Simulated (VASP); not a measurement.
The system is InSb2As3.

```xyz
6
Lattice="3.7457 0.0000 0.0000 0.0000 3.7457 0.0000 0.0000 0.0000 13.9386" Properties=species:S:1:pos:R:3 pbc="T T T"
In    0.0000    0.0000    0.0000
Sb    1.8729    1.8729   12.1007
Sb    1.8729    1.8729    1.8379
As    0.0000    0.0000    9.2660
As    0.0000    0.0000    4.6727
As    1.8729    1.8729    6.9693
```

The cell was built by a generator and needn't be a form met in nature.

```yaml
Program: VASP 6.6.1
Task: relaxation of cell and atoms
Functional: PBE
Potentials_or_basis: VASP PAW PBE potentials, release 64 (In_d, Sb, As)
Cutoff: 520 eV
k_mesh: 4 × 4 × 1
Occupations: gaussian, width 0.15 eV
Spin: no spin polarisation
```

At the start: pressure -8.0 GPa; volume 32.59 Å³/atom.

Problem. How do energy, volume and symmetry change on relaxing?

Solution. Over 24 steps the energy falls by 580.8 meV/atom and the volume is 23.63 Å³/atom (-27.5 %); space group P4/mmm (No. 123, to 0.05 Å).

Step by step:
```csv
step,energy change (eV),largest force (eV/Å),pressure (GPa),volume (Å³)
1,0.0000,0.7612,-8.01,195.57
2,-1.4980,1.9763,-0.99,152.96
3,-1.4950,2.2909,1.92,147.23
4,-1.5044,2.1748,0.77,149.29
5,-1.9888,1.9335,1.86,144.10
6,-2.7460,0.8060,7.91,129.05
7,-3.1535,0.6163,3.88,134.86
8,-3.3814,0.1598,-1.20,144.24
9,-3.3816,0.1903,-0.59,143.55
10,-3.3818,0.1739,-0.73,143.84
11,-3.3893,0.1512,-0.67,143.35
12,-3.4000,0.3819,-0.29,141.85
13,-3.4132,0.4253,0.17,140.70
14,-3.4308,0.3831,1.93,137.26
15,-3.4315,0.4415,1.22,138.35
16,-3.4323,0.4183,1.42,137.92
17,-3.4387,0.3733,1.49,137.96
18,-3.4503,0.2493,1.54,138.09
19,-3.4515,0.2681,1.64,138.14
20,-3.4640,0.2241,1.25,139.24
21,-3.4790,0.1156,-0.44,142.57
22,-3.4790,0.1245,-0.31,142.30
23,-3.4814,0.1088,-0.25,142.17
24,-3.4848,0.0620,-0.11,141.79
```

Final structure:
```
In Sb As
1.0
     3.55967    0.00000    0.00000
     0.00000    3.55967    0.00000
     0.00000    0.00000   11.18965
In Sb As
1 2 3
Direct
  0.00000 0.00000 0.00000
  0.50000 0.50000 0.80127
  0.50000 0.50000 0.19873
  0.00000 0.00000 0.65158
  0.00000 0.00000 0.34842
  0.50000 0.50000 0.50000
```

Caveat: the k mesh is coarse (spacing up to 0.45 Å⁻¹), so the values aren't converged; the volume moved by over 15 % at a fixed basis, so the end points are rough.

Time and hardware: the PBE cell relaxation behind this (6 atoms in its input) took 92 s of wall time on 2 MPI ranks of Intel Xeon 6975P-C (Granite Rapids). The command was `mpirun -np 2 vasp_std > vasp.out`. The host was shared with other jobs, which can slow a run.

A closer look at the VASP input:

There is a warning in the output of the VASP run above:

```
Your highest band is occupied at some k-points! Unless you are
performing a calculation for an insulator or semiconductor, without
unoccupied bands, you have included TOO FEW BANDS!! Please increase
the parameter NBANDS in file INCAR to ensure that the highest band
is unoccupied at all k-points. It is always recommended to include
a few unoccupied bands to accelerate the convergence of
molecular-dynamics runs (even for insulators or semiconductors),
since the presence of unoccupied bands improves wavefunction
prediction and helps to suppress 'band-crossings'.
```

With 23 bands the highest one wasn't always empty. A run without an empty band can't tell whether further states should be occupied, and if they should, its results are off.

The run was repeated with this line in the INCAR, all else as before:

```
NBANDS = 33
```

The warning no longer appears.

|  | first run | second run |
| --- | --- | --- |
| relaxed volume per atom (Å³) | 23.63 | 23.46 |
| relaxed length of the first cell vector (Å) | 3.560 | 3.565 |
| relaxed length of the third cell vector (Å) | 11.190 | 11.074 |

The relaxed cell differs a little between the runs, which may also reflect where each relaxation stopped.

Both runs used VASP 6.6.1, the later one in a build with local bug fixes that don't change this comparison. The second took 184 s on one core of an Intel Xeon 6975P-C, on a shared host.
